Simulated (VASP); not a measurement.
# MgH2 (Fm-3m) in VASP: settings compared

Aim: see how the results for MgH2 move with the level of theory and the settings. Levels: r2SCAN, PBE, RPBE. Tasks: single point.

Program: VASP 6.6.1. These are calculated values, not measurements. Logs are shortened: lines on timing, memory, paths and dates and some standing lists are left out, and cuts for length are marked.

### 1 The cell of the first run

It takes space group Fm-3m (No. 225, cubic). The conventional cell has a = 4.762 Å, b = 4.762 Å, c = 4.762 Å, α = 90.00°, β = 90.00°, γ = 90.00°. Mg (site symmetry m-3m) has 8 H at 2.06 Å within 2.7 Å. Within 2.7 Å of H (site symmetry -43m) lie 4 Mg at 2.06 Å and 6 H at 2.38 Å.

### 2 Single point, r2SCAN

File POSCAR:

```
MgH2
1.0
    0.0000000000      2.3810671667      2.3810671667
    2.3810671667      0.0000000000      2.3810671667
    2.3810671667      2.3810671667      0.0000000000
Mg H
1 2
Direct
    0.0000000000      0.0000000000      0.0000000000
    0.7500000000      0.7500000000      0.7500000000
    0.2500000000      0.2500000000      0.2500000000
```

File INCAR.step1:

```
SYSTEM = MgH2
PREC = Accurate
ENCUT = 520
ISMEAR = 0
SIGMA = 0.1
LREAL = .False.
LASPH = .True.
NELM = 60
ISYM = 0
NBANDS = 9
GGA = PE
ALGO = Normal
EDIFF = 1E-4
LWAVE = .True.
LCHARG = .False.
```

File INCAR.step2:

```
SYSTEM = MgH2
PREC = Accurate
ENCUT = 520
EDIFF = 1E-7
ISMEAR = 0
SIGMA = 0.1
LREAL = .False.
LASPH = .True.
NELM = 60
ALGO = Normal
ISIF = 2
LWAVE = .False.
LCHARG = .False.
METAGGA = R2SCAN
LMIXTAU = .True.
ISYM = 0
NBANDS = 9
ISTART = 1
```

File KPOINTS:

```
Automatic mesh
0
Gamma
  4 4 4
  0.5 0.5 0.5
```

Potentials or basis: VASP PAW PBE potentials, release 64 (Mg, H).

Launch:

```sh
cat potpaw_PBE.64/Mg/POTCAR potpaw_PBE.64/H/POTCAR > POTCAR
cp INCAR.step1 INCAR
mpirun -np 1 vasp_std > vasp.out
cp INCAR.step2 INCAR
mpirun -np 1 vasp_std > vasp.out
```

OUTCAR:

```text
SYSTEM = MgH2
   PREC = Accurate
   ENCUT = 520
   EDIFF = 1E-7
   ISMEAR = 0
   LREAL = .False.
   LASPH = .True.
   NELM = 60
   ISIF = 2
   METAGGA = R2SCAN
   ISYM = 0
   ISTART = 1

 ion  position               nearest neighbor table
   1  0.000  0.000  0.000-   2 2.06   3 2.06   2 2.06   2 2.06   2 2.06   3 2.06   3 2.06   3 2.06

   2  0.750  0.750  0.750-   1 2.06   1 2.06   1 2.06   1 2.06
   3  0.250  0.250  0.250-   1 2.06   1 2.06   1 2.06   1 2.06

IMPORTANT INFORMATION: All symmetrisations will be switched off!
NOSYMM: (Re-)initialisation of all symmetry stuff for point group C_1.

----------------------------------------------------------------------------------------

                                     Primitive cell

  volume of cell :      26.9988

  direct lattice vectors                    reciprocal lattice vectors
     0.000000000  2.381067167  2.381067167    -0.209989876  0.209989876  0.209989876
     2.381067167  0.000000000  2.381067167     0.209989876 -0.209989876  0.209989876
     2.381067167  2.381067167  0.000000000     0.209989876  0.209989876 -0.209989876

  length of vectors
     3.367337480  3.367337480  3.367337480     0.363713135  0.363713135  0.363713135

  position of ions in fractional coordinates (direct lattice)
     0.000000000  0.000000000  0.000000000
     0.750000000  0.750000000  0.750000000
     0.250000000  0.250000000  0.250000000

  ion indices of the primitive-cell ions
   primitive index   ion index
                 1           1
                 2           2
                 3           3

----------------------------------------------------------------------------------------

 KPOINTS: Automatic mesh

Automatic generation of k-mesh.
 Grid dimensions read from file:
 generate k-points for:    4    4    4

 Generating k-lattice:

  Cartesian coordinates                     Fractional coordinates (reciprocal lattice)
    -0.052497469  0.052497469  0.052497469     0.250000000  0.000000000  0.000000000
     0.052497469 -0.052497469  0.052497469     0.000000000  0.250000000  0.000000000
     0.052497469  0.052497469 -0.052497469     0.000000000  0.000000000  0.250000000

  Length of vectors
     0.090928284  0.090928284  0.090928284

  Shift w.r.t. Gamma in fractional coordinates (k-lattice)
     0.500000000  0.500000000  0.500000000

 Subroutine IBZKPT returns following result:
 ===========================================

 Found    128 irreducible k-points:

 Following reciprocal coordinates:
            Coordinates               Weight
  0.125000  0.125000  0.125000      2.000000
  0.125000  0.000000  0.000000      2.000000
  0.000000  0.000000 -0.125000      2.000000
  0.000000  0.125000  0.000000      2.000000
  0.375000  0.125000  0.125000      2.000000
  0.125000  0.375000  0.125000      2.000000
[... 16 lines left out ...]
  0.000000  0.500000 -0.125000      2.000000
  0.500000  0.000000 -0.125000      2.000000
 [... further k-points ...]
   k-points           NKPTS =    128   k-points in BZ     NKDIM =    128   number of bands    NBANDS=      9
   number of dos      NEDOS =    301   number of ions     NIONS =      3
   total plane-waves  NPLWV =  21952
   dimension x,y,z NGX =    28 NGY =   28 NGZ =   28
   dimension x,y,z NGXF=    56 NGYF=   56 NGZF=   56
   ions per type =               1   2
   NGX,Y,Z   is equivalent  to a cutoff of  13.82, 13.82, 13.82 a.u.
   NGXF,Y,Z  is equivalent  to a cutoff of  27.65, 27.65, 27.65 a.u.
 SYSTEM =  MgH2
   PREC   = accura    normal or accurate (medium, high low for compatibility)
   ISTART =      1    job   : 0-new  1-cont  2-samecut
   ICHARG =      0    charge: 1-file 2-atom 10-const
   ISPIN  =      1    spin polarized calculation?
   LNONCOLLINEAR =      F non collinear calculations
   LSORBIT =      F    spin-orbit coupling
   LASPH  =      T    aspherical Exc in radial PAW
   ENCUT  =  520.0 eV  38.22 Ry    6.18 a.u.   6.26  6.26  6.26*2*pi/ulx,y,z
   NELM   =     60;   NELMIN=  2; NELMDL=  0     # of ELM steps
   EDIFF  = 0.1E-06   stopping-criterion for ELM
   LREAL  =      F    real-space projection
   EDIFFG = 0.1E-05   stopping-criterion for IOM
   NSW    =      0    number of steps for IOM
   IBRION =     -1    ionic relax: 0-MD 1-quasi-New 2-CG
   NFREE  =      0    steps in history (QN), initial steepest desc. (CG)
   ISIF   =      2    stress and relaxation
   ISYM   =      0    0-nonsym 1-usesym 2-fastsym
   POTIM  = 0.5000    time-step for ionic-motion
   TEBEG  =    0.0;   TEEND  =   0.0 temperature during run
   PSTRESS=    0.0 pullay stress
   NELECT =       4.0000    total number of electrons
   NUPDOWN=      -1.0000    fix difference up-down
   EMIN   =  10.00;   EMAX   =-10.00  energy-range for DOS
   EFERMI =   0.00;   METHOD = LEGACY
   ISMEAR =     0;   SIGMA  =   0.10  broadening in eV -4-tet -1-fermi 0-gaus
   EFERMI_NEDOS =   21; number of points for ismear=-14 and -15
   IALGO  =     38    algorithm
   IMIX   =      4    mixing-type and parameters
     AMIX     =   0.40;   BMIX     =  1.00
     AMIX_MAG =   1.60;   BMIX_MAG =  1.00
  volume/ion in A,a.u.               =       9.00        60.73
  Fermi-wavevector in a.u.,A,eV,Ry     =   0.866257  1.636987 10.209817  0.750400
  Thomas-Fermi vector in A             =   1.984619
   LORBIT       =      0    0 simple, 1 ext, 2 COOP (PROOUT), +10 PAW based schemes
   METAGGA = R2SCAN    functional components
   LHFCALC =     F    Hartree Fock is set to
   AEXX    =    0.0000 exact exchange contribution
   IVDW    =     0    specifies the selected vdW correction
   LEPSILON=     F    determine dielectric tensor
   LRPA    =     F    only Hartree local field effects (RPA)
 non-spin polarized calculation
 Gauss-broadening in eV      SIGMA  =   0.10
  energy-cutoff  :      520.00
  volume of cell :       27.00
 maximum number of plane-waves:       739
 NGX is ok and might be reduce to    28
   NGX = 13   NGY = 13   NGZ = 13

 number of electron       4.0000000 magnetization

 Free energy of the ion-electron system (eV)
  ---------------------------------------------------
  ext. energy  EPLUGINS =         0.00000000
  ---------------------------------------------------
  free energy    TOTEN  =       -11.51553037 eV

  energy without entropy =      -11.51552020  energy(sigma->0) =      -11.51552528

 E-fermi :   3.3593     XC(G=0):  -9.2633

 val. band max:        3.1167524241   @ k =   0.1250   0.1250   0.1250
 cond. band min:       3.6222312044   @ k =   0.5000   0.0000   0.3750
 fundamental gap:      0.5054787803
 Fermi energy:         3.3593280462

 k-point     1 :       0.1250    0.1250    0.1250
  band No.  band energies     occupation
      1      -7.1069      2.00000
      2       3.1168      1.99940
      3      11.6030      0.00000
      4      12.3548      0.00000
      5      12.3548      0.00000
      6      15.1879      0.00000
      7      16.5883      0.00000
      8      16.5883      0.00000
      9      17.2376      0.00000

 k-point     2 :       0.1250    0.0000    0.0000
  band No.  band energies     occupation
      1      -7.1069      2.00000
      2       3.1168      1.99940
      3      11.6030      0.00000
      4      12.3548      0.00000
      5      12.3548      0.00000
      6      15.1879      0.00000
      7      16.5883      0.00000
      8      16.5883      0.00000
      9      17.2376      0.00000

 k-point     3 :       0.0000    0.0000   -0.1250
  band No.  band energies     occupation
      1      -7.1069      2.00000
      2       3.1168      1.99940
      3      11.6030      0.00000
      4      12.3548      0.00000
      5      12.3548      0.00000
      6      15.1879      0.00000
      7      16.5883      0.00000
      8      16.5883      0.00000
      9      17.2376      0.00000

 k-point     4 :       0.0000    0.1250    0.0000
  band No.  band energies     occupation
      1      -7.1069      2.00000
      2       3.1168      1.99940
      3      11.6030      0.00000
      4      12.3548      0.00000
      5      12.3548      0.00000
      6      15.1879      0.00000
      7      16.5883      0.00000
      8      16.5883      0.00000
      9      17.2376      0.00000

 k-point     5 :       0.3750    0.1250    0.1250
  band No.  band energies     occupation
      1      -5.5822      2.00000
      2       0.5787      2.00000
      3       8.2513      0.00000
      4      11.4455      0.00000
      5      12.4758      0.00000
      6      12.9349      0.00000
      7      13.9990      0.00000
      8      18.1553      0.00000
      9      18.2209      0.00000

 k-point     6 :       0.1250    0.3750    0.1250
  band No.  band energies     occupation
      1      -5.5822      2.00000
      2       0.5787      2.00000
      3       8.2513      0.00000
      4      11.4455      0.00000
      5      12.4758      0.00000
      6      12.9349      0.00000
      7      13.9990      0.00000
      8      18.1553      0.00000
      9      18.2209      0.00000
[... 169 lines left out ...]
 k-point    21 :      -0.3750    0.5000    0.5000
  band No.  band energies     occupation
      1      -3.4506      2.00000
      2      -2.1146      2.00000
      3       8.1859      0.00000
      4       9.2971      0.00000
      5      10.5784      0.00000
      6      13.8155      0.00000
      7      15.1707      0.00000
      8      15.9116      0.00000
      9      20.4930      0.00000

 k-point    22 :       0.1250    0.5000    0.0000
  band No.  band energies     occupation
      1      -3.4506      2.00000
      2      -2.1146      2.00000
      3       8.1859      0.00000
      4       9.2971      0.00000
      5      10.5784      0.00000
      6      13.8155      0.00000
      7      15.1707      0.00000
      8      15.9116      0.00000
      9      20.4930      0.00000

 k-point    23 :       0.0000    0.5000   -0.1250
  band No.  band energies     occupation
      1      -3.4506      2.00000
      2      -2.1146      2.00000
      3       8.1859      0.00000
      4       9.2971      0.00000
      5      10.5784      0.00000
      6      13.8155      0.00000
      7      15.1707      0.00000
      8      15.9116      0.00000
      9      20.4931      0.00000

 k-point    24 :       0.5000    0.0000   -0.1250
  band No.  band energies     occupation
      1      -3.4506      2.00000
      2      -2.1146      2.00000
      3       8.1859      0.00000
      4       9.2971      0.00000
      5      10.5784      0.00000
      6      13.8155      0.00000
      7      15.1707      0.00000
      8      15.9116      0.00000
      9      20.4931      0.00000

 [... further k-points ...]
[... 5 lines left out ...]
  --------------------------------------------------------------------------------------
  -------------------------------------------------------------------------------------
  Total       -0.2906726     -0.2906725     -0.2906725     -0.0000025     -0.0000025     -0.0000025
  in kB      -17.2492287    -17.2492276    -17.2492248     -0.0001465     -0.0001469     -0.0001470
  external PRESSURE =     -17.2492271 kB  Pullay stress =       0.0000000 kB

 VOLUME and BASIS-vectors are now :
 -----------------------------------------------------------------------------
  energy-cutoff  :      520.00
  volume of cell :       27.00
      direct lattice vectors                 reciprocal lattice vectors
     0.000000000  2.381067167  2.381067167    -0.209989876  0.209989876  0.209989876
     2.381067167  0.000000000  2.381067167     0.209989876 -0.209989876  0.209989876
     2.381067167  2.381067167  0.000000000     0.209989876  0.209989876 -0.209989876

 POSITION                                       TOTAL-FORCE (eV/Angst)
 -----------------------------------------------------------------------------------
      0.00000      0.00000      0.00000         0.000000      0.000000     -0.000000
      3.57160      3.57160      3.57160         0.000002      0.000002      0.000002
      1.19053      1.19053      1.19053        -0.000002     -0.000002     -0.000002
 -----------------------------------------------------------------------------------
    total drift:                                0.000000      0.000000      0.000000

  FREE ENERGIE OF THE ION-ELECTRON SYSTEM (eV)
  ---------------------------------------------------
  free  energy   TOTEN  =       -11.5155303719 eV

  energy  without entropy=      -11.5155201976  energy(sigma->0) =      -11.51552528
```

It took 6.9 min on 1 thread of AMD EPYC 7R13, shared host; peak memory 0.15 GiB.

Results:

```
Free energy            : -11.5155 eV
Pressure               : -1.7 GPa
Band gap on the k mesh : 0.51 eV, indirect (least direct gap 3.66 eV)
```

Caveat: the k points lie up to 0.57 Å⁻¹ apart; the PAW data sets were made with another functional, which shifts forces and pressure a little. r2SCAN opens gaps a little over a GGA but as a rule still falls short of measured ones.

### 3 Single point, PBE

File INCAR:

```
SYSTEM = MgH2
PREC     = Accurate       ! precision mode
ENCUT    = 520            ! plane-wave cutoff, eV
EDIFF    = 1E-6           ! SCF threshold, eV
ISMEAR   = 0              ! smearing method
SIGMA    = 0.1            ! smearing width, eV
LREAL    = .FALSE.        ! projectors in reciprocal space
LASPH    = .TRUE.         ! aspherical terms in the spheres
NELM     = 60             ! most SCF steps
ALGO     = Normal         ! electronic algorithm
ISIF     = 2              ! what is computed and relaxed
LWAVE    = .FALSE.        ! write WAVECAR
LCHARG   = .FALSE.        ! write CHGCAR
GGA      = PE             ! functional
NBANDS   = 9              ! bands
ISYM     = 0
```

File KPOINTS:

```
Automatic mesh
0
Gamma
  6 6 6
  0.5 0.5 0
```

POSCAR is that of step 2.

Potentials or basis: VASP PAW PBE potentials, release 64 (Mg, H).

Launch:

```sh
cat potpaw_PBE.64/Mg/POTCAR potpaw_PBE.64/H/POTCAR > POTCAR
mpirun -np 1 vasp_std > vasp.out
```

Wall time 3.2 min (1 thread of AMD EPYC 7R13, shared host); peak memory 0.19 GiB.

The run converged. Its results:

```
Free energy            : -8.5029 eV
Pressure               : -0.7 GPa
Band gap on the k mesh : zero (band 2 reaches 3.48 eV, above the bottom of band 3 at 2.76 eV)
```

Levels at points of the mesh, in eV from the Fermi level:
```tsv
k point	band 1	band 2	band 3	band 4	band 5
(0.08, 0.08, 0.00)	-9.79	0.54	8.45	8.45	10.03
```

Caveat: the k points lie up to 0.38 Å⁻¹ apart.

(Part 1 of 2 ends here.)
